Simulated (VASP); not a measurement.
Crystal: ZrS.

```xyz
2
Lattice="0.0000 2.6250 2.6250 2.6250 0.0000 2.6250 2.6250 2.6250 0.0000" Properties=species:S:1:pos:R:3 pbc="T T T"
Zr    0.0000    0.0000    0.0000
S     2.6250    2.6250    2.6250
```

| Quantity | Value |
| --- | --- |
| Program | VASP 6.6.1 |
| Task | relaxation of cell and atoms |
| Functional | r2SCAN |
| Potentials or basis | VASP PAW PBE potentials, release 64 (Zr_sv, S) |
| Cutoff | 600 eV |
| k mesh | 4 × 4 × 4 |
| Occupations | gaussian, width 0.1 eV |
| Spin | no spin polarisation |

At the start: pressure -2.4 GPa; volume 18.09 Å³/atom.

Problem. Where does the relaxation end?

Solution. Over 3 steps the energy falls by 2.4 meV/atom and the volume is 17.77 Å³/atom (-1.8 %); space group Fm-3m (No. 225, to 0.05 Å).

The path:
| step | energy change (eV) | largest force (eV/Å) | pressure (GPa) | volume (Å³) |
| --- | --- | --- | --- | --- |
| 1 | 0.0000 | 0.0000 | -2.39 | 36.18 |
| 2 | 0.0025 | 0.0000 | 3.18 | 34.78 |
| 3 | -0.0048 | 0.0000 | -0.02 | 35.54 |

Final structure:
```
Zr S
1.0
     0.00000    2.60953    2.60953
     2.60953    0.00000    2.60953
     2.60953    2.60953    0.00000
Zr S
1 1
Direct
  0.00000 0.00000 0.00000
  0.50000 0.50000 0.50000
```

Caveat: the k points lie up to 0.52 Å⁻¹ apart in the final cell; the PAW data sets were made with another functional, which shifts forces and pressure a little.

The r2SCAN cell relaxation behind this (2 atoms in its input) took 2.5 min of wall time on one MPI rank of Intel Xeon 8259CL. The command was `mpirun -np 1 vasp_std > vasp.out`. The host was shared with other jobs, which can slow a run.

Follow-up:

There is a warning in the output of the VASP run above:

```
Your highest band is occupied at some k-points! Unless you are
performing a calculation for an insulator or semiconductor, without
unoccupied bands, you have included TOO FEW BANDS!! Please increase
the parameter NBANDS in file INCAR to ensure that the highest band
is unoccupied at all k-points. It is always recommended to include
a few unoccupied bands to accelerate the convergence of
molecular-dynamics runs (even for insulators or semiconductors),
since the presence of unoccupied bands improves wavefunction
prediction and helps to suppress 'band-crossings'.
```

With 13 bands the highest one wasn't always empty. A run without an empty band can't tell whether further states should be occupied, and if they should, its results are off.

So the calculation was run again with this line in the INCAR, all else as before:

```
NBANDS = 19
```

The warning no longer appears.

|  | first run | second run |
| --- | --- | --- |
| relaxed volume per atom (Å³) | 17.77 | 17.77 |

Here the values hardly move, which could only be known by checking.

Both runs used VASP 6.6.1, the later one in a build with local bug fixes. The second took 124 s on one core of an Intel Xeon Platinum 8375C, on a shared host.
